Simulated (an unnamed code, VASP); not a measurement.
# YbOs: VASP beside the unnamed code, part 2 of 2

Aim: how closely do two programs agree when they are given the same cell, functional and k mesh? The cell is invented: As first built, before any earlier steps moved the atoms (in the runner's words): it takes the YbPd structure with some of its atoms replaced by other elements, volume scaled by an estimate. It may not be a known or stable phase. The cell is taken from a series of VASP runs on this material, whose earlier steps may have relaxed, scaled or displaced it; both programs get it as it stands.

VASP 6.6.1 and the unnamed code.

So far: The starting structure; the unnamed code: band structure, PBE.

### 3. VASP: band structure, PBE

Level of this step: PBE, spin-polarised from a ferromagnetic start; plane waves and PAW (Os, Yb); invented cell (VASP).

The same cell, functional, mesh and smearing now go to VASP, with its own data sets and cutoff.

Lines of VASP's logs that name or quote its potential files are left out.

Input file INCAR:

```
SYSTEM = YbOs
PREC = Accurate
ENCUT = 450
EDIFF = 1E-06
NELM = 100
ISMEAR = 1
SIGMA = 0.2
LREAL = .FALSE.
ALGO = Normal
GGA = PE
ISPIN = 2
MAGMOM = 1 1
LMAXMIX = 6
LORBIT = 11
LWAVE = .FALSE.
LCHARG = .FALSE.
```

Input file POSCAR:

```
YbOs
1.0
    3.3504446278      0.0000000000      0.0000000000
    0.0000000000      3.3504446278      0.0000000000
    0.0000000000      0.0000000000      3.3504446278
Os Yb
1 1
Direct
    0.0000000000      0.0000000000      0.0000000000
    0.5000000000      0.5000000000      0.5000000000
```

Input file KPOINTS:

```
Automatic mesh
0
Gamma
7 7 7
0 0 0
```

Input file KPOINTS_OPT:

```
Line mode
16
Line-mode
Reciprocal
  0.00000000   0.00000000   0.00000000 GAMMA
  0.00000000   0.50000000   0.00000000 X

  0.00000000   0.50000000   0.00000000 X
  0.50000000   0.50000000   0.00000000 M

  0.50000000   0.50000000   0.00000000 M
  0.00000000   0.00000000   0.00000000 GAMMA

  0.00000000   0.00000000   0.00000000 GAMMA
  0.50000000   0.50000000   0.50000000 R

  0.50000000   0.50000000   0.50000000 R
  0.00000000   0.50000000   0.00000000 X

  0.50000000   0.50000000   0.00000000 M
  0.50000000   0.50000000   0.50000000 R
```

Potentials, in the order of the species: Os and Yb (PBE family, release 64).

Started as:

```bash
$ mpirun -np 1 vasp_std
```

Numbers of over 12 decimals in the logs are rounded to 6 here.

Log:

```text
[banner, memory and clock lines left out]
running    1 mpi-ranks, on    1 nodes
 distrk:  each k-point on    1 cores,    1 groups
 distr:  one band on    1 cores,    1 groups

 POSCAR found type information on POSCAR OsYb
 POSCAR found :  2 types and       2 ions
 LDA part: xc-table for (Slater+PW92), standard interpolation
 POSCAR, INCAR and KPOINTS ok, starting setup
 FFT: planning ... GRIDC
 FFT: planning ... GRID_SOFT
 FFT: planning ... GRID
 WAVECAR not read
 entering main loop
       N       E                     dE             d eps       ncg     rms          rms(c)
DAV:   1     0.170347799239E+03    0.17035E+03   -0.10872E+04  2331   0.875E+03
DAV:   2     0.135648506978E+02   -0.15678E+03   -0.14754E+03  2144   0.783E+02
DAV:   3    -0.105403110018E+02   -0.24105E+02   -0.22089E+02  2376   0.157E+02
[... 3 lines left out ...]
DAV:   7    -0.214203162478E+02    0.82291E+00   -0.35560E+00  2612   0.227E+01    0.201E+02
DAV:   8    -0.218954661186E+02   -0.47515E+00   -0.28772E-01  2926   0.629E+00    0.207E+02
DAV:   9    -0.181560791730E+02    0.37394E+01   -0.20327E+00  2121   0.458E+01    0.140E+02
DAV:  10    -0.200142450847E+02   -0.18582E+01   -0.42286E+01  2262   0.235E+02    0.493E+01
DAV:  11    -0.147797751354E+02    0.52345E+01   -0.12026E+01  3155   0.103E+02    0.492E+01
DAV:  12    -0.161849602987E+02   -0.14052E+01   -0.20043E+00  3219   0.334E+01    0.515E+01
DAV:  13    -0.153350511921E+02    0.84991E+00   -0.39318E-01  2604   0.360E+01    0.518E+01
DAV:  14    -0.135091999869E+02    0.18259E+01   -0.17067E+00  2124   0.954E+01    0.539E+01
[...]
DAV:  34    -0.140836038494E+02    0.55595E-04   -0.81537E-04  2934   0.649E-01    0.835E-01
DAV:  35    -0.140834640850E+02    0.13976E-03   -0.19182E-03  2837   0.281E+00    0.400E-01
DAV:  36    -0.140834599601E+02    0.41249E-05   -0.31494E-04  2887   0.440E-01    0.270E-01
DAV:  37    -0.140834224519E+02    0.37508E-04   -0.93261E-05  2702   0.580E-01    0.209E-01
DAV:  38    -0.140834269339E+02   -0.44820E-05   -0.14508E-05  2712   0.912E-02    0.134E-01
DAV:  39    -0.140834449409E+02   -0.18007E-04   -0.33876E-05  2467   0.414E-01    0.991E-02
DAV:  40    -0.140834473609E+02   -0.24200E-05   -0.11566E-05  2141   0.191E-01    0.721E-02
DAV:  41    -0.140834482120E+02   -0.85114E-06   -0.38172E-06  1428   0.136E-01
   1 F= -.14083448E+02 E0= -.14091467E+02  d E =0.240575E-01  mag=    -0.0003
 Start KPOINTS_OPT (optional k-point list driver)
k-point batch [1-20\96]
       N       E                     dE             ncg
DAV:   1     0.126413202852E+04   -0.88898E+04     2277
DAV:   2    -0.208302806277E+04   -0.33472E+04     2178
DAV:   3    -0.257163086192E+04   -0.48860E+03     2403
DAV:   4    -0.265385532196E+04   -0.82224E+02     3207
DAV:   5    -0.265857426305E+04   -0.47189E+01     2854
DAV:   6    -0.265903040356E+04   -0.45614E+00     2783
DAV:   7    -0.265905254500E+04   -0.22141E-01     2722
DAV:   8    -0.265905359066E+04   -0.10457E-02     2650
DAV:   9    -0.265905367116E+04   -0.80500E-04     2537
DAV:  10    -0.265905367783E+04   -0.66733E-05     1985
DAV:  11    -0.265905367854E+04   -0.70975E-06     1364
[...]
k-point batch [81-96\96]
       N       E                     dE             ncg
DAV:   1     0.394327042779E+04   -0.20100E+05     1862
DAV:   2     0.158379858758E+04   -0.23595E+04     1772
DAV:   3     0.125670872430E+04   -0.32709E+03     1951
DAV:   4     0.119918903790E+04   -0.57520E+02     2475
DAV:   5     0.119321370827E+04   -0.59753E+01     2076
DAV:   6     0.119272390227E+04   -0.48981E+00     2276
DAV:   7     0.119269645545E+04   -0.27447E-01     2064
DAV:   8     0.119269453187E+04   -0.19236E-02     2249
DAV:   9     0.119269438159E+04   -0.15028E-03     1993
DAV:  10     0.119269436432E+04   -0.17276E-04     1641
DAV:  11     0.119269436298E+04   -0.13363E-05     1343
DAV:  12     0.119269436283E+04   -0.14596E-06     1142
```

From OUTCAR (step 3):

```text
ion  position               nearest neighbor table
   1  0.000  0.000  0.000-   2 2.90   2 2.90   2 2.90   2 2.90   2 2.90   2 2.90   2 2.90   2 2.90

  LATTYP: Found a simple cubic cell.
 ALAT       =     3.3504446278

 Subroutine GETGRP returns: Found 48 space group operations
 (whereof 48 operations were pure point group operations)

The static configuration has the point symmetry O_h .

 Found     20 irreducible k-points:

   k-points           NKPTS =     20   k-points in BZ     NKDIM =     20   number of bands    NBANDS=     21

   dimension x,y,z NGX =    24 NGY =   24 NGZ =   24
   dimension x,y,z NGXF=    48 NGYF=   48 NGZF=   48

   ENCUT  =  450.0 eV  33.07 Ry    5.75 a.u.   5.80  5.80  5.80*2*pi/ulx,y,z

   NELECT =      32.0000    total number of electrons

 k-points in reciprocal lattice and weights: Automatic mesh
   0.00000000  0.00000000  0.00000000       0.003
   0.14285714  0.00000000  0.00000000       0.017
   0.28571429  0.00000000  0.00000000       0.017
   0.42857143  0.00000000  0.00000000       0.017
   0.14285714  0.14285714  0.00000000       0.035
   0.28571429  0.14285714  0.00000000       0.070
   0.42857143  0.14285714  0.00000000       0.070
   0.28571429  0.28571429  0.00000000       0.035
   0.42857143  0.28571429  0.00000000       0.070
[...]
0.42857143  0.42857143  0.28571429       0.070
   0.42857143  0.42857143  0.42857143       0.023

 average (electrostatic) potential at core
       1 -46.8816       2 -32.4184

 E-fermi :   4.3447

 spin component 1
 k-point     1 :       0.0000    0.0000    0.0000
  band No.  band energies     occupation
    ...
     13       3.8275      1.00078
     14       3.8275      1.00078
     15       3.9309      1.00636
     16       3.9309      1.00636
     17       3.9309      1.00636
     18       8.9662      0.00000
     19       8.9662      0.00000
     20      13.2629      0.00000
     21      13.2629      0.00000

 k-point     2 :       0.1429    0.0000    0.0000
  band No.  band energies     occupation
    ...
     13       3.8102      1.00052
     14       3.8102      1.00052
     15       4.1140      1.03460
     16       4.1140      1.03460
     17       4.2212      0.92771
     18       8.4573      0.00000
     19       8.9855      0.00000
     20      11.0827      0.00000
     21      11.0827      0.00000

 k-point     3 :       0.2857    0.0000    0.0000
  band No.  band energies     occupation
    ...
     12       3.8427      1.00111
     13       3.8427      1.00111
     14       3.8913      1.00308
     15       4.2787      0.76309
     16       4.2787      0.76309
     17       4.6097     -0.03411
     18       7.3318     -0.00000
     19       7.9385     -0.00000
     20       9.3645      0.00000
     21       9.3645      0.00000

 k-point     4 :       0.4286    0.0000    0.0000
  band No.  band energies     occupation
    ...
     10       3.3448      1.00000
     11       3.6902      1.00002
     12       3.8729      1.00212
     13       3.8729      1.00212
     14       4.0570      1.03029
     15       4.3809      0.34942
     16       4.3809      0.34942
     17       4.8910     -0.00039
     18       6.3184     -0.00000
     19       6.3526     -0.00000
    ...

 k-point     5 :       0.1429    0.1429    0.0000
  band No.  band energies     occupation
    ...
     12       3.8057      1.00046
     13       3.8158      1.00059
     14       3.8353      1.00094
     15       3.9552      1.00945
     16       4.1633      1.01257
     17       4.5075      0.00638
     18       8.4401      0.00000
     19       8.8766      0.00000
     20       9.5011      0.00000
     21      10.3548      0.00000

 k-point     6 :       0.2857    0.1429    0.0000
  band No.  band energies     occupation
    ...
     12       3.8393      1.00103
     13       3.8608      1.00165
     14       3.8747      1.00221
     15       4.0369      1.02589
     16       4.2309      0.90558
     17       4.6334     -0.03006
     18       7.6136     -0.00000
     19       7.7823     -0.00000
     20       9.0448      0.00000
     21       9.5199      0.00000

  Total       -0.2428582     -0.2428582     -0.2428582      0.0000000      0.0000000     -0.0000000
  in kB      -10.3456093    -10.3456093    -10.3456093      0.0000000      0.0000000     -0.0000000
  external PRESSURE =     -10.3456093 kB  Pullay stress =       0.0000000 kB

  energy-cutoff  :      450.00
  volume of cell :       37.61
      direct lattice vectors                 reciprocal lattice vectors
     3.350444628  0.000000000  0.000000000     0.298467849  0.000000000  0.000000000
     0.000000000  3.350444628  0.000000000     0.000000000  0.298467849  0.000000000
     0.000000000  0.000000000  3.350444628     0.000000000  0.000000000  0.298467849

 POSITION                                       TOTAL-FORCE (eV/Angst)
 -----------------------------------------------------------------------------------
      0.00000      0.00000      0.00000         0.000000      0.000000      0.000000
      1.67522      1.67522      1.67522         0.000000      0.000000      0.000000
 -----------------------------------------------------------------------------------
    total drift:                                0.000000     -0.000000     -0.000000

  FREE ENERGIE OF THE ION-ELECTRON SYSTEM (eV)
  ---------------------------------------------------
  free  energy   TOTEN  =       -14.0834482120 eV

  energy  without entropy=      -14.1075057469  energy(sigma->0) =      -14.09146739

 total charge
# of ion       s       p       d       f       tot
--------------------------------------------------
    1        0.650   0.311   6.106   0.000   7.067
    2        2.218   6.118   0.689  13.367  22.393
--------------------------------------------------
tot          2.868   6.429   6.795  13.367  29.459

 magnetization (x)
# of ion       s       p       d       f       tot
--------------------------------------------------
    1        0.000  -0.000   0.002   0.000   0.002
    2        0.000  -0.000   0.000   0.004   0.004
--------------------------------------------------
tot          0.000  -0.000   0.002   0.004   0.005

[... 6 further parts left out ...]
```

The run ends at a pressure of -1.03 GPa.

### 4. Side by side

Known differences besides the potentials themselves: the data sets hold 40 valence electrons in the unnamed code (default PAW (the set named soft_2) files) and 32 in VASP; the cutoff is 420 eV in the unnamed code and 450 eV in VASP; VASP leaves aspherical gradient terms in its spheres out (LASPH is not set), the unnamed code keeps them. Total energies have different zeros and are not compared.

The two programs side by side:

| quantity | unnamed code | VASP | difference |
| --- | --- | --- | --- |
| pressure (GPa) | 0.23 | -1.03 | +1.26 |

VASP's last cycles still show a density residual of 7e-03, so its state may not be settled.

### 5. What the set-up changes

Further runs change the set-up of one program: the unnamed code's method, potentials or start, or VASP's data sets, cutoff or form of LDA. The table gives the unnamed code less VASP for each quantity, since a change that brings one quantity closer may part another.

| run | pressure (GPa) |
| --- | --- |
| as above | 1.3 |
| unnamed code's larger PAW set (cutoff 900 eV) | 1.5 |

The further unnamed-code run took 28 s on 2 threads of Arm Neoverse N1, shared host.

### 6. The unnamed code: single point, PBE

With cell and atoms fixed, the geometry can't cause a difference; cores, projectors, grids and the points listed under the comparison can.

The cell is taken from a series of VASP runs on this material, whose earlier steps may have relaxed, scaled or displaced it; both programs get it as it stands.

Input file input.yaml:

```yaml
crystal:
  lattice:
    - [3.3504446278, 0.0, 0.0]
    - [0.0, 3.3504446278, 0.0]
    - [0.0, 0.0, 3.3504446278]
  atoms:
    - { symbol: Os, position: [0.0, 0.0, 0.0], spin: 1.0 }
    - { symbol: Yb, position: [0.5, 0.5, 0.5], spin: 1.0 }
hamiltonian:
  xc: pbe
  pseudopotentials: { kind: paw }
magnetization:
  spin_polarized: true
kpoints:
  mp_grid: { grid: [10, 10, 10] }
scf:
  occupations: { method: tetrahedron }
output:
  forces: true
  stress: true
  write_density: true
  write_potential: true
  elf: true
  volumetric_format: npy
```

Started as:

```bash
$ dft run input.yaml --threads 2 --pin off --max-ram 4608MiB --backend cpu --events-out ev --progress --plain --runs-dir out
```

Log:

```text
Warning: output.forces, output.stress, relax.cell or npt_langevin: where a Kohn–Sham band that disperses or a degenerate level is filled in part under the method tetrahedron, the forces or the stress that this run publishes need not agree with its energy (scf.occupations.method in the input reference, under Limitations); prefer a smearing scheme for the forces or the stress
[...]
k-point 1 ↑: bands = [... 16 lower, 18.6453, 18.6607, 18.9328, 18.9328, 18.9989, 23.5854, 23.8896, 26.5743, ... 2 higher]
  k-point 2 ↑: bands = [... 16 lower, 18.6598, 18.6607, 19.0597, 19.0597, 19.2670, 22.9086, 23.6810, 25.1694, ... 2 higher]
  k-point 55 ↓: bands = [... 16 lower, 18.6955, 18.6955, 19.1892, 19.1892, 19.1892, 20.4416, 20.4416, 23.8712, ... 2 higher]
[key lines of the parts left out:]
SCF converged after 33 iterations
Magnetization: 0.0000 μB (20.0000 up, 20.0000 down)
Free energy (F): -25178.822207 eV
Fermi energy:    19.196999 eV
P = ⅓ Tr σ = 0.4949 GPa (4.949 kbar)
```

Wall time 26 s (2 threads of Arm Neoverse N1, shared host); peak memory 0.46 GiB; 50 s of CPU time.

The run ends at a pressure of 0.49 GPa.

### 7. VASP: single point, PBE

The same cell, functional, mesh and smearing now go to VASP, with its own data sets and cutoff.

Edit INCAR of step 3 so:

```diff
@@ -5,3 +5,3 @@
 NELM = 100
-ISMEAR = 1
+ISMEAR = -5
 SIGMA = 0.2
@@ -16 +16,2 @@
 LCHARG = .FALSE.
+NEDOS = 2001
```

POSCAR is that of step 3.

Input file KPOINTS:

```
Automatic mesh
0
Gamma
10 10 10
0 0 0
```

Started as:

```bash
$ mpirun -np 1 vasp_std
```

Log:

```text
[... set-up lines as in an earlier step ...]
 entering main loop
       N       E                     dE             d eps       ncg     rms          rms(c)
DAV:   1     0.169073439498E+03    0.16907E+03   -0.10950E+04  6448   0.881E+03
DAV:   2     0.126249939180E+02   -0.15645E+03   -0.14705E+03  6119   0.769E+02
DAV:   3    -0.108186922682E+02   -0.23444E+02   -0.21749E+02  6717   0.156E+02
DAV:   4    -0.150947442272E+02   -0.42761E+01   -0.42198E+01  9022   0.518E+01
[...]
DAV:  38    -0.141062275907E+02   -0.34078E-04   -0.23711E-05  5837   0.330E-01    0.219E-02
DAV:  39    -0.141062385850E+02   -0.10994E-04   -0.48061E-06  5269   0.936E-02    0.171E-02
DAV:  40    -0.141062386275E+02   -0.42426E-07   -0.19223E-06  3984   0.230E-02
   1 F= -.14106239E+02 E0= -.14106239E+02  d E =0.000000E+00  mag=     0.0017
 -----------------------------------------------------------------------------
|                                                                             |
|           W    W    AA    RRRRR   N    N  II  N    N   GGGG   !!!           |
|           W    W   A  A   R    R  NN   N  II  NN   N  G    G  !!!           |
|           W    W  A    A  R    R  N N  N  II  N N  N  G       !!!           |
|           W WW W  AAAAAA  RRRRR   N  N N  II  N  N N  G  GGG   !            |
|           WW  WW  A    A  R   R   N   NN  II  N   NN  G    G                |
|           W    W  A    A  R    R  N    N  II  N    N   GGGG   !!!           |
|                                                                             |
|     Tetrahedron method does not include variations of the Fermi             |
|     occupations, so forces and stress will be inaccurate. We suggest        |
|     using a different smearing scheme ISMEAR = 1 or 2 for metals in         |
|     relaxations.                                                            |
|                                                                             |
 -----------------------------------------------------------------------------
```

OUTCAR, selected parts (step 7):

```text
  Total        0.1448595      0.1448595      0.1448595      0.0000000      0.0000000      0.0000000
  in kB        6.1709255      6.1709255      6.1709255      0.0000000      0.0000000      0.0000000
  external PRESSURE =       6.1709255 kB  Pullay stress =       0.0000000 kB

  FREE ENERGIE OF THE ION-ELECTRON SYSTEM (eV)
  ---------------------------------------------------
  free  energy   TOTEN  =       -14.1062386275 eV

  energy  without entropy=      -14.1062386275  energy(sigma->0) =      -14.10623863

 magnetization (x)
# of ion       s       p       d       f       tot
--------------------------------------------------
    1        0.000   0.000   0.001   0.000   0.001
    2       -0.000  -0.000  -0.000   0.001   0.001
--------------------------------------------------
tot          0.000  -0.000   0.001   0.001   0.002

[... 2 parts as in an earlier step ...]

[... 2 further parts left out ...]
[key lines of the parts left out:]
E-fermi :   4.2937
```

The run ends at a pressure of 0.62 GPa.

### 8. Side by side

Compared:

| quantity | unnamed code | VASP | difference |
| --- | --- | --- | --- |
| pressure (GPa) | 0.49 | 0.62 | -0.12 |

The unnamed code's pressure holds a Pulay correction of 0.03 GPa; VASP's holds none.

### 9. Outcome

```yaml
difference_in_pressure_band_structure_pbe: 1.3 GPa
difference_in_pressure_single_point_pbe: -0.12 GPa
```

**Reading.** The difference in pressure is 1.3 GPa (band structure, PBE), beyond the 1 GPa picked in this series as the mark of a large difference. For band structure, PBE, no further run moves any of the tabulated differences by more than a quarter of its size. 1 further run of this series is not shown here. How closely two codes agree says nothing of how well the functional describes the real material.

### A fault in the set-up: the electronic cycle stopped too early and LASPH was left off

The electronic cycle of VASP's band run in step 3 ended like this:

```text
DAV:  39    -0.140834449409E+02   -0.18007E-04   -0.33876E-05  2467   0.414E-01    0.991E-02
DAV:  40    -0.140834473609E+02   -0.24200E-05   -0.11566E-05  2141   0.191E-01    0.721E-02
DAV:  41    -0.140834482120E+02   -0.85114E-06   -0.38172E-06  1428   0.136E-01
```

It met EDIFF = 1e-06 eV while the density's residual, rms(c) in the last column, was still 0.0072. EDIFF only tests the change in energy from one step to the next, and that can pause while the density is still moving.

The input of the same run doesn't set LASPH, which is off by default. Inside the PAW spheres, exchange and correlation then miss part of what the density's non-spherical shape contributes. That usually matters most for d and f shells, such as those of Os and Yb, and VASP doesn't warn of it.

The rerun has a tighter EDIFF and turns LASPH on. Its thresholds are tighter too, and the first input is also run with tightened thresholds, to tell their effect from the setting's. Changes to INCAR:

```diff
-EDIFF = 1E-06
+EDIFF = 1E-09
-NELM = 100
+NELM = 300
+KPAR = 2
+LASPH = .TRUE.
```

KPAR shares the k points among the ranks. Started by `mpirun -np 2 vasp_std`, it ends with:

```text
DAV:  57    -0.140900295471E+02   -0.19762E-07   -0.97085E-08  3075   0.145E-02    0.150E-03
DAV:  58    -0.140900295451E+02    0.20000E-08   -0.11646E-08  2352   0.347E-03    0.147E-03
DAV:  59    -0.140900295461E+02   -0.90586E-09   -0.66402E-09  2386   0.183E-03
   1 F= -.14090030E+02 E0= -.14098080E+02  d E =0.241499E-01  mag=     0.0001
```

The runs of the test:

| run | EDIFF (eV) | last rms(c) | LASPH | pressure (GPa) |
| --- | --- | --- | --- | --- |
| first run | 1e-06 | 7.2e-03 | off | -1.03 |
| tighter thresholds | 1e-08 | 6.7e-04 | off | 0.36 |
| test | 1e-08 | 1.4e-04 | on | 0.24 |
| rerun | 1e-09 | 1.5e-04 | on | 0.26 |

The last step of the series changes these results by at most 0.03 GPa, which is about how well the rerun is converged in these settings. The first run was on 1 MPI rank of Intel Xeon 6975P-C (Granite Rapids), shared host. The new runs used another build of VASP 6.6.1, on 2 MPI ranks of AMD EPYC (Zen 3) in a virtual machine, shared host.

The pressure goes from -1.03 to 0.26 GPa. The second row already has most of that change, so it comes mainly from how the first run was converged. The new values replace the first ones. The other numbers above are still those of the first settings.

Beside the unnamed code, whose run is unchanged (differences are the unnamed code less VASP):

| quantity | unnamed code | VASP, first | VASP, rerun | difference, first | difference, rerun |
| --- | --- | --- | --- | --- | --- |
| pressure (GPa), the unnamed code on PAW | 0.23 | -1.03 | 0.26 | +1.26 | -0.03 |

The rerun lies closer to the unnamed code, so VASP's set-up was at least part of the first difference there.

[Lines on the potential files, build, host, timing and source positions are cut from VASP's logs without a mark.]

[Logs are printed without paths, hosts, clocks, repeated set-up lines and the standing remarks that a program may print on its own settings, such as how far it seeks lower states.]

[Hosts, paths, dates, database ids (printed as entryN), source tags and the programs' standing remarks are cut or masked in the printed files.]
